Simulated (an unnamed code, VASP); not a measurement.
**SiTe2 in two plane-wave programs**

Wanted: the spread between two codes on one cell, functional and k mesh. The cell is taken from a series of runs on this material, whose earlier steps may have relaxed, scaled, displaced or heated it; both programs get it as it stands.

Method: plane waves, with VASP 6.6.1 beside it; PBEsol, in the unnamed code.

## 1. The starting structure

The cell holds 3 atoms: 1 Si and 2 Te. Its edges and angles: a = 3.740 Å, b = 3.796 Å, c = 30.424 Å, α = 90.0°, β = 90.0°, γ = 119.5°. Vacuum lies along c.

## 2. VASP: zone-centre phonons, PBEsol

Second derivatives magnify differences that forces hide, and they need a tight electronic threshold.

Lines of VASP's logs that name or quote its potential files are left out.

Input file INCAR:

```
SYSTEM = SiTe2
PREC = Accurate
ENCUT = 500
EDIFF = 1E-08
NELM = 120
ISMEAR = 1
SIGMA = 0.2
LREAL = .FALSE.
ALGO = Normal
GGA = PS
NBANDS = 14
LORBIT = 11
LWAVE = .FALSE.
LCHARG = .FALSE.
ISIF = 2
LDIPOL = .TRUE.
IDIPOL = 3
DIPOL = 0.5 0.5 0.329
LVHAR = .TRUE.
IBRION = 8
LASPH = .TRUE.
GGA_COMPAT = .FALSE.
NELMDL = -8
KPAR = 2
```

Input file POSCAR:

```
SiTe2
1.0
    3.7396058904      0.0000000000      0.0000000000
   -1.8698029452      3.3033655753      0.0000000000
    0.0000000000      0.0000000000     30.4240000000
Si Te
1 2
Direct
    0.0000000000      0.0000000000      0.3286878780
    0.3321027230      0.6642054461      0.3815069891
    0.6678972770      0.3357945539      0.2758687669
```

Input file KPOINTS:

```
Automatic mesh
0
Gamma
15 15 1
0 0 0
```

The projector-augmented-wave data sets are Si and Te (PBE family, release 64).

Run with:

```
mpirun -np 2 vasp_std
```

Numbers of over 12 decimals in the logs are rounded to 6 here.

The log of the run:

```text
[banner, memory and clock lines left out]
running    2 mpi-ranks, on    1 nodes
 distrk:  each k-point on    1 cores,    2 groups
 distr:  one band on    1 cores,    1 groups

 POSCAR found type information on POSCAR SiTe
 POSCAR found :  2 types and       3 ions
|                                                                             |
|               ----> ADVICE to this user running VASP <----                  |
|                                                                             |
|     You enforced a specific xc type in the INCAR file but a different       |
|     [... a line on the potential file left out ...]
|     I HOPE YOU KNOW WHAT YOU ARE DOING!                                     |
|                                                                             |

 LDA part: xc-table for (Slater+PW92), standard interpolation
 POSCAR, INCAR and KPOINTS ok, starting setup
 FFT: planning ... GRIDC
 FFT: planning ... GRID_SOFT
 FFT: planning ... GRID
 WAVECAR not read
 entering main loop
       N       E                     dE             d eps       ncg     rms          rms(c)
DAV:   1     0.104265008856E+03    0.10427E+03   -0.42054E+03  1792   0.726E+02
DAV:   2    -0.222654231217E+01   -0.10649E+03   -0.99383E+02  3126   0.123E+02
DAV:   3    -0.124562867119E+02   -0.10230E+02   -0.10047E+02  2398   0.480E+01
DAV:   4    -0.127578642082E+02   -0.30158E+00   -0.30062E+00  2376   0.104E+01
DAV:   5    -0.127693863016E+02   -0.11522E-01   -0.11521E-01  2954   0.216E+00
DAV:   6    -0.127695032219E+02   -0.11692E-03   -0.11692E-03  2560   0.192E-01
DAV:   7    -0.127695090819E+02   -0.58600E-05   -0.58601E-05  2976   0.364E-02
DAV:   8    -0.127695091945E+02   -0.11260E-06   -0.11258E-06  2600   0.387E-03    0.928E+00
DAV:   9    -0.126855431154E+02    0.83966E-01   -0.65207E-02  2386   0.169E+00    0.510E+00
DAV:  10    -0.126553069944E+02    0.30236E-01   -0.64189E-02  2422   0.144E+00    0.438E-01
DAV:  11    -0.126550259170E+02    0.28108E-03   -0.69578E-03  2344   0.521E-01    0.307E-01
DAV:  12    -0.126549205758E+02    0.10534E-03   -0.71547E-04  2836   0.159E-01    0.156E-01
DAV:  13    -0.126546504143E+02    0.27016E-03   -0.53851E-04  2362   0.128E-01    0.135E-01
DAV:  14    -0.126547525186E+02   -0.10210E-03   -0.63252E-05  2218   0.501E-02    0.346E-02
[...]
DAV:  22    -0.126550761685E+02   -0.55262E-05   -0.11894E-07  2224   0.105E-03    0.539E-04
DAV:  23    -0.126550775827E+02   -0.14143E-05   -0.24658E-08  2236   0.511E-04    0.306E-04
DAV:  24    -0.126550792350E+02   -0.16523E-05   -0.22222E-08  2156   0.411E-04    0.205E-04
DAV:  25    -0.126550796678E+02   -0.43282E-06   -0.82000E-10  1892   0.131E-04    0.143E-04
DAV:  26    -0.126550800406E+02   -0.37281E-06   -0.29453E-09  1782   0.166E-04    0.104E-04
DAV:  27    -0.126550801188E+02   -0.78128E-07    0.32248E-10  1772   0.704E-05    0.480E-05
DAV:  28    -0.126550801360E+02   -0.17174E-07    0.66666E-10  1772   0.320E-05    0.335E-05
DAV:  29    -0.126550801431E+02   -0.71790E-08    0.73766E-10  1562   0.227E-05
   1 F= -.12655080E+02 E0= -.12655304E+02  d E =0.672057E-03
 Linear response reoptimize wavefunctions to high precision
DAV:   1    -0.126550801439E+02   -0.80308E-09    0.75535E-10  1796   0.102E-05
DAV:   2    -0.126550801439E+02    0.45475E-12    0.76038E-10  1796   0.501E-06
 Linear response DOF=           6
 Linear response progress:
  Degree of freedom:   1/  6
       N       E                     dE             d eps       ncg     rms          rms(c)
RMM:   1    -0.188195893847E-01   -0.18820E-01    0.13524E-02  4367   0.839E-01
RMM:   2    -0.164492474327E-01    0.23703E-02   -0.14085E-03  2886   0.212E-01    0.962E-02
RMM:   3    -0.164772310873E-01   -0.27984E-04   -0.68437E-05  2872   0.516E-02    0.543E-02
RMM:   4    -0.165409098323E-01   -0.63679E-04   -0.26153E-05  2887   0.272E-02    0.523E-03
RMM:   5    -0.165317984997E-01    0.91113E-05   -0.12518E-06  3100   0.701E-03    0.223E-03
RMM:   6    -0.165238181252E-01    0.79804E-05   -0.18234E-07  3121   0.219E-03    0.826E-04
RMM:   7    -0.165244752526E-01   -0.65713E-06   -0.14152E-08  3099   0.767E-04    0.265E-04
RMM:   8    -0.165250752899E-01   -0.60004E-06   -0.28459E-10  3207   0.215E-04    0.570E-05
RMM:   9    -0.165251564616E-01   -0.81172E-07   -0.28929E-09  3012   0.114E-04    0.376E-05
RMM:  10    -0.165251585116E-01   -0.20501E-08   -0.73061E-09  3332   0.306E-05    0.491E-06
 first order change of Fermi-energy  -0.77959E-04
 force on displaced ion       1 direction 1 :  -4.138   0.000   0.000
 Linear response progress:
  Degree of freedom:   2/  6
       N       E                     dE             d eps       ncg     rms          rms(c)
RMM:   1    -0.191926334440E-01   -0.19193E-01    0.12608E-02  4437   0.846E-01
RMM:   2    -0.165642931422E-01    0.26283E-02   -0.14665E-03  2896   0.216E-01    0.974E-02
RMM:   3    -0.165927065725E-01   -0.28413E-04   -0.74973E-05  2980   0.528E-02    0.553E-02
RMM:   4    -0.166540925066E-01   -0.61386E-04   -0.27790E-05  3064   0.268E-02    0.985E-03
RMM:   5    -0.166510075869E-01    0.30849E-05   -0.37958E-06  3068   0.866E-03    0.337E-03
RMM:   6    -0.166396707979E-01    0.11337E-04   -0.53101E-07  3157   0.368E-03    0.964E-04
RMM:   7    -0.166382363248E-01    0.14345E-05   -0.30201E-08  3227   0.106E-03    0.445E-04
[...]
RMM:   4    -0.275169188850E-01    0.11193E-02   -0.57525E-04  2985   0.888E-02    0.614E-02
RMM:   5    -0.275231887966E-01   -0.62699E-05   -0.10066E-04  3055   0.446E-02    0.222E-02
RMM:   6    -0.275432089251E-01   -0.20020E-04   -0.32083E-06  3165   0.105E-02    0.175E-02
RMM:   7    -0.275922570565E-01   -0.49048E-04   -0.46869E-06  3304   0.997E-03    0.520E-03
RMM:   8    -0.275918249204E-01    0.43214E-06   -0.19814E-07  3243   0.225E-03    0.188E-03
RMM:   9    -0.276072860474E-01   -0.15461E-04   -0.11125E-06  3255   0.369E-03    0.938E-04
RMM:  10    -0.276116306123E-01   -0.43446E-05   -0.11520E-07  3351   0.110E-03    0.703E-04
RMM:  11    -0.276163245842E-01   -0.46940E-05   -0.27110E-07  3285   0.130E-03    0.367E-04
RMM:  12    -0.276164108790E-01   -0.86295E-07   -0.97412E-08  3431   0.474E-04    0.179E-04
RMM:  13    -0.276162380105E-01    0.17287E-06   -0.22144E-07  3380   0.463E-04    0.915E-05
RMM:  14    -0.276161250317E-01    0.11298E-06   -0.41696E-07  3549   0.281E-04    0.324E-05
RMM:  15    -0.276157469319E-01    0.37810E-06   -0.32310E-07  3513   0.216E-04    0.256E-05
RMM:  16    -0.276150963806E-01    0.65055E-06   -0.26119E-07  3552   0.135E-04    0.222E-05
RMM:  17    -0.276149353507E-01    0.16103E-06   -0.15659E-07  3487   0.410E-05    0.841E-06
RMM:  18    -0.276147778728E-01    0.15748E-06   -0.37581E-08  3351   0.219E-05    0.265E-06
RMM:  19    -0.276147580535E-01    0.19819E-07   -0.30072E-08  3047   0.635E-06    0.116E-06
RMM:  20    -0.276147527946E-01    0.52589E-08   -0.26353E-09  2933   0.487E-06    0.123E-06
 first order change of Fermi-energy   0.25264E-01
 force on displaced ion       1 direction 3 :   0.000  -0.272  -5.005
 Linear response progress:
  Degree of freedom:   4/  6
       N       E                     dE             d eps       ncg     rms          rms(c)
RMM:   1    -0.409977530828E-01   -0.40998E-01    0.34458E-02  7619   0.104E+00
RMM:   2    -0.405794862360E-01    0.41827E-03   -0.20847E-03  5130   0.281E-01    0.711E-02
RMM:   3    -0.406395395170E-01   -0.60053E-04   -0.13083E-04  5137   0.686E-02    0.510E-02
RMM:   4    -0.407095311014E-01   -0.69992E-04   -0.20560E-05  5282   0.277E-02    0.147E-02
RMM:   5    -0.407351674654E-01   -0.25636E-04   -0.15137E-06  5465   0.898E-03    0.357E-03
RMM:   6    -0.407302045219E-01    0.49629E-05   -0.14127E-07  5596   0.264E-03    0.565E-04
RMM:   7    -0.407292571022E-01    0.94742E-06   -0.12545E-08  5824   0.764E-04    0.277E-04
RMM:   8    -0.407294306390E-01   -0.17354E-06   -0.29422E-08  5706   0.286E-04    0.110E-04
RMM:   9    -0.407297855150E-01   -0.35488E-06    0.26913E-08  5771   0.151E-04    0.259E-05
RMM:  10    -0.407297544902E-01    0.31025E-07    0.42732E-08  5878   0.549E-05    0.905E-06
RMM:  11    -0.407297587420E-01   -0.42517E-08   -0.11573E-08  5716   0.210E-05    0.564E-06
 first order change of Fermi-energy  -0.11629E-03
 force on displaced ion       2 direction 1 :  -2.547   0.007  -0.004
 Linear response progress:
  Degree of freedom:   5/  6
       N       E                     dE             d eps       ncg     rms          rms(c)
RMM:   1    -0.415731755479E-01   -0.41573E-01    0.34892E-02  4344   0.105E+00
RMM:   2    -0.410465673727E-01    0.52661E-03   -0.20892E-03  2923   0.282E-01    0.713E-02
RMM:   3    -0.411067459817E-01   -0.60179E-04   -0.13309E-04  2927   0.694E-02    0.512E-02
RMM:   4    -0.411735846691E-01   -0.66839E-04   -0.21913E-05  3029   0.279E-02    0.156E-02
RMM:   5    -0.412016788044E-01   -0.28094E-04   -0.33705E-06  3116   0.102E-02    0.414E-03
RMM:   6    -0.411981858963E-01    0.34929E-05   -0.69739E-07  3098   0.363E-03    0.233E-03
RMM:   7    -0.411950060326E-01    0.31799E-05   -0.81620E-08  3169   0.144E-03    0.440E-04
RMM:   8    -0.411947081559E-01    0.29788E-06   -0.69614E-09  3296   0.426E-04    0.198E-04
RMM:   9    -0.411949670359E-01   -0.25888E-06   -0.23620E-09  3224   0.177E-04    0.360E-05
RMM:  10    -0.411949826346E-01   -0.15599E-07    0.11712E-08  3310   0.628E-05    0.139E-05
RMM:  11    -0.411949689964E-01    0.13638E-07    0.31344E-09  3269   0.432E-05    0.873E-06
RMM:  12    -0.411950050596E-01   -0.36063E-07   -0.20445E-09  3442   0.246E-05    0.498E-06
RMM:  13    -0.411950072656E-01   -0.22061E-08    0.94585E-09  3383   0.309E-05    0.311E-06
 first order change of Fermi-energy  -0.29745E-01
 force on displaced ion       2 direction 2 :  -0.000  -2.591  -0.048
 Linear response progress:
  Degree of freedom:   6/  6
       N       E                     dE             d eps       ncg     rms          rms(c)
RMM:   1    -0.871767458101E-01   -0.87177E-01    0.10843E-01  5158   0.141E+00
RMM:   2    -0.767319420770E-01    0.10445E-01   -0.64927E-03  3192   0.508E-01    0.198E-01
RMM:   3    -0.739686845862E-01    0.27633E-02   -0.70362E-03  3576   0.267E-01    0.156E-01
RMM:   4    -0.724554780103E-01    0.15132E-02   -0.69861E-04  2970   0.108E-01    0.613E-02
RMM:   5    -0.724349109319E-01    0.20567E-04   -0.13618E-04  3105   0.485E-02    0.229E-02
RMM:   6    -0.725092009888E-01   -0.74290E-04   -0.73806E-06  3205   0.139E-02    0.156E-02
RMM:   7    -0.726317990065E-01   -0.12260E-03   -0.76134E-06  3338   0.116E-02    0.308E-03
RMM:   8    -0.726405177905E-01   -0.87188E-05   -0.49148E-07  3294   0.314E-03    0.196E-03
RMM:   9    -0.727032559124E-01   -0.62738E-04   -0.17200E-06  3217   0.458E-03    0.842E-04
RMM:  10    -0.727193665840E-01   -0.16111E-04   -0.25160E-07  3317   0.167E-03    0.594E-04
RMM:  11    -0.727387812449E-01   -0.19415E-04   -0.91537E-07  3299   0.257E-03    0.314E-04
RMM:  12    -0.727388490954E-01   -0.67850E-07    0.23379E-07  3419   0.513E-04    0.273E-04
RMM:  13    -0.727403749559E-01   -0.15259E-05   -0.19209E-07  3468   0.100E-03    0.185E-04
RMM:  14    -0.727401523253E-01    0.22263E-06   -0.14736E-07  3499   0.565E-04    0.963E-05
RMM:  15    -0.727383383834E-01    0.18139E-05   -0.30152E-07  3511   0.512E-04    0.908E-05
RMM:  16    -0.727379702019E-01    0.36818E-06   -0.17424E-07  3518   0.120E-04    0.426E-05
RMM:  17    -0.727369445700E-01    0.10256E-05    0.21684E-08  3488   0.107E-04    0.152E-05
RMM:  18    -0.727368307794E-01    0.11379E-06    0.15463E-09  3465   0.357E-05    0.893E-06
RMM:  19    -0.727366711537E-01    0.15963E-06   -0.83576E-09  3377   0.247E-05    0.435E-06
RMM:  20    -0.727366786956E-01   -0.75419E-08   -0.13794E-09  3248   0.111E-05    0.360E-06
 first order change of Fermi-energy   0.10403E+01
 force on displaced ion       2 direction 3 :  -0.000  -0.034 -10.142
 Linear response finished
```

OUTCAR, selected parts (step 2):

```text
ion  position               nearest neighbor table
   1  0.000  0.000  0.329-   3 2.70   2 2.70   3 2.70   2 2.70   3 2.72   2 2.72
   2  0.332  0.664  0.382-   1 2.70   1 2.70   1 2.72
   3  0.668  0.336  0.276-   1 2.70   1 2.70   1 2.72

  LATTYP: Found a base centered orthorhombic cell.
 ALAT       =     3.7396058904
 B/A-ratio  =     1.7666918237
 C/A-ratio  =     8.1356166643

 Subroutine GETGRP returns: Found  4 space group operations
 (whereof  2 operations were pure point group operations)

The static configuration has the point symmetry C_1h.
 The point group associated with its full space group is C_2h.

 Found     64 irreducible k-points:

   k-points           NKPTS =     64   k-points in BZ     NKDIM =     64   number of bands    NBANDS=     14

   dimension x,y,z NGX =    28 NGY =   28 NGZ =  224
   dimension x,y,z NGXF=    56 NGYF=   56 NGZF=  448

   ENCUT  =  500.0 eV  36.75 Ry    6.06 a.u.   6.82  6.92 55.47*2*pi/ulx,y,z

   NELECT =      16.0000    total number of electrons

 k-points in reciprocal lattice and weights: Automatic mesh
   0.00000000  0.00000000  0.00000000       0.004
   0.06666667 -0.00000000  0.00000000       0.018
   0.13333333  0.00000000  0.00000000       0.018
   0.20000000 -0.00000000  0.00000000       0.018
   0.26666667  0.00000000  0.00000000       0.018
   0.33333333 -0.00000000  0.00000000       0.018
   0.40000000  0.00000000  0.00000000       0.018
   0.46666667  0.00000000  0.00000000       0.018
   0.00000000  0.06666667  0.00000000       0.009
[...]
0.00000000  0.46666667  0.00000000       0.009
   0.06666667  0.46666667  0.00000000       0.009

 dipolmoment           0.000000      0.000000     -0.000000 electrons x Angstroem

 average (electrostatic) potential at core
       1 -92.3132       2 -96.5033       3 -96.5033

  Total       -0.5919964     -0.6892399      0.1045203      0.0000000     -0.0038270      0.0000000
  in kB       -2.5236599     -2.9382059      0.4455664      0.0000000     -0.0163142      0.0000000
  external PRESSURE =      -1.6720998 kB  Pullay stress =       0.0000000 kB

  energy-cutoff  :      500.00
  volume of cell :      375.84
      direct lattice vectors                 reciprocal lattice vectors
     3.739605890  0.000000000  0.000000000     0.267407858  0.151360783  0.000000000
    -1.869802945  3.303365575  0.000000000     0.000000000  0.302721566  0.000000000
     0.000000000  0.000000000 30.424000000     0.000000000  0.000000000  0.032868788

 POSITION                                       TOTAL-FORCE (eV/Angst)
 -----------------------------------------------------------------------------------
      0.00000      0.00000     10.00000         0.000000      0.000000     -0.000000
     -0.00000      2.19411     11.60697         0.000000     -0.001206      0.033777
      1.86980      1.10925      8.39303        -0.000000      0.001206     -0.033777
 -----------------------------------------------------------------------------------
    total drift:                               -0.000000     -0.000001     -0.000005

 Eigenvectors and eigenvalues of the dynamical matrix
 ----------------------------------------------------

   1 f  =    8.374431 THz    52.618103 2PiTHz  279.340956 cm-1    34.633849 meV
             X         Y         Z           dx          dy          dz
      0.000000  0.000000 10.000000     0.000000    0.073618    0.808494
     -0.000000  2.194113 11.606969    -0.000000   -0.017790   -0.412483
      1.869803  1.109252  8.393031    -0.000000   -0.017790   -0.412483

   2 f  =    6.322873 THz    39.727781 2PiTHz  210.908331 cm-1    26.149289 meV
             X         Y         Z           dx          dy          dz
      0.000000  0.000000 10.000000     0.949113   -0.000000    0.000000
     -0.000000  2.194113 11.606969    -0.222694    0.000000   -0.000000
      1.869803  1.109252  8.393031    -0.222694    0.000000   -0.000000

   3 f  =    6.078543 THz    38.192613 2PiTHz  202.758373 cm-1    25.138823 meV
             X         Y         Z           dx          dy          dz
      0.000000  0.000000 10.000000    -0.000000   -0.946285    0.052773
     -0.000000  2.194113 11.606969     0.000000    0.221567   -0.042281
      1.869803  1.109252  8.393031    -0.000000    0.221567   -0.042281

   4 f  =    4.407869 THz    27.695457 2PiTHz  147.030680 cm-1    18.229473 meV
             X         Y         Z           dx          dy          dz
      0.000000  0.000000 10.000000    -0.000000   -0.000000   -0.000000
     -0.000000  2.194113 11.606969     0.000000    0.007276   -0.707069
      1.869803  1.109252  8.393031    -0.000000   -0.007276    0.707069

   5 f  =    2.500427 THz    15.710644 2PiTHz   83.405254 cm-1    10.340929 meV
             X         Y         Z           dx          dy          dz
      0.000000  0.000000 10.000000    -0.000000   -0.000000    0.000000
     -0.000000  2.194113 11.606969     0.000000   -0.707069   -0.007276
      1.869803  1.109252  8.393031    -0.000000    0.707069    0.007276

   6 f  =    2.406289 THz    15.119160 2PiTHz   80.265163 cm-1     9.951607 meV
             X         Y         Z           dx          dy          dz
      0.000000  0.000000 10.000000     0.000000   -0.000000    0.000000
     -0.000000  2.194113 11.606969    -0.707107   -0.000000   -0.000000
      1.869803  1.109252  8.393031     0.707107    0.000000    0.000000

   7 f/i=    0.000475 THz     0.002982 2PiTHz    0.015831 cm-1     0.001963 meV
             X         Y         Z           dx          dy          dz
      0.000000  0.000000 10.000000     0.314937   -0.000000    0.000000
     -0.000000  2.194113 11.606969     0.671124   -0.000000    0.000000
      1.869803  1.109252  8.393031     0.671124   -0.000000    0.000000

   8 f/i=    0.002742 THz     0.017226 2PiTHz    0.091452 cm-1     0.011339 meV
             X         Y         Z           dx          dy          dz
      0.000000  0.000000 10.000000    -0.000000   -0.314438    0.000772
     -0.000000  2.194113 11.606969    -0.000000   -0.671239    0.001648
      1.869803  1.109252  8.393031    -0.000000   -0.671239    0.001648

   9 f/i=    2.639741 THz    16.585983 2PiTHz   88.052289 cm-1    10.917088 meV
             X         Y         Z           dx          dy          dz
      0.000000  0.000000 10.000000     0.000000    0.015932   -0.586133
     -0.000000  2.194113 11.606969     0.000000   -0.005475   -0.572771
      1.869803  1.109252  8.393031     0.000000   -0.005475   -0.572771

 ELASTIC MODULI CONTR FROM IONIC RELAXATION (kBar)
 Direction    XX          YY          ZZ          XY          YZ          ZX
 --------------------------------------------------------------------------------
 XX         -18.4431    -13.7868    -55.9440      0.0000     11.6103     -0.0000
 YY         -13.7868    -22.1756    -66.1437      0.0000     -7.7300     -0.0000
 ZZ         -55.9440    -66.1437   -219.5421      0.0000      1.5912     -0.0000
 XY           0.0000      0.0000      0.0000     -2.2553     -0.0000     13.4081
 YZ          11.6103     -7.7300      1.5912     -0.0000    -29.9939      0.0000
 ZX          -0.0000     -0.0000     -0.0000     13.4081      0.0000    -79.7135
 --------------------------------------------------------------------------------

 vacuum level on the upper side and lower side of the slab         2.443         2.443
```

Energies printed during the response cycles are not total energies of the cell. The PAW data sets were made with PBE, which is usual practice but a small mismatch for other functionals.

## Rerun: the dipole correction in a response run

The input of VASP's phonon run in step 2 combines linear response (IBRION = 8) with the dipole correction (LDIPOL). VASP doesn't warn of that, but in this version the combination can spoil the modes that move atoms along the normal. The modes show it: a free slab can be moved in any direction at no cost, so three of them must be zero, yet only two lie within 10 cm⁻¹ of zero.

The rerun leaves the dipole correction out. Changes to INCAR:

```diff
-LDIPOL = .TRUE.
-IDIPOL = 3
-DIPOL = 0.5 0.5 0.329
-LVHAR = .TRUE.
-KPAR = 2
+KPAR = 16
```

KPAR shares the k points among the ranks. The runs of the test:

| run | LDIPOL |
| --- | --- |
| first run | on |
| rerun | off |
| finite displacements | on |

The modes in cm⁻¹, with imaginary ones negative and each column sorted, so that a row need not be the same vibration throughout:

| no. | first run | rerun | finite displacements |
| --- | --- | --- | --- |
| 1 | -88.1 | -0.2 | -0.1 |
| 2 | -0.1 | 0.0 | 0.0 |
| 3 | 0.0 | 0.0 | 0.0 |
| 4 | 80.3 | 80.3 | 80.3 |
| 5 | 83.4 | 83.4 | 83.3 |
| 6 | 147.0 | 147.0 | 147.0 |
| 7 | 202.8 | 202.9 | 202.8 |
| 8 | 210.9 | 210.9 | 210.9 |
| 9 | 279.3 | 308.1 | 308.2 |

Finite displacements (IBRION = 6) are an independent check, and do work with the dipole correction. Row by row, the rerun and that check differ by at most 0.2 cm⁻¹. Differences are taken before rounding. The first run was on 2 MPI ranks of AMD EPYC 9R45 (Zen 5), shared host. The new runs used another build of VASP 6.6.1, on 16 MPI ranks of AMD EPYC (Zen 4) in a virtual machine, shared host.

Row by row, the first run and the rerun differ most at no. 1 (-88.1 against -0.2 cm⁻¹) and no. 9 (279.3 against 308.1 cm⁻¹). These values supersede the first ones. Other numbers and conclusions above still rest on the first settings, and may be off too.

(Part 1 of 2 ends here.)

[Lines on the potential files, build, host, timing and source positions are cut from VASP's logs without a mark.]

[Logs are printed without paths, hosts, clocks, repeated set-up lines and the standing remarks that a program may print on its own settings, such as how far it seeks lower states.]

[Hosts, paths, dates, database ids (printed as entryN), source tags and the programs' standing remarks are cut or masked in the printed files.]

[VASP runs that did not converge can be left out without a line of their own.]
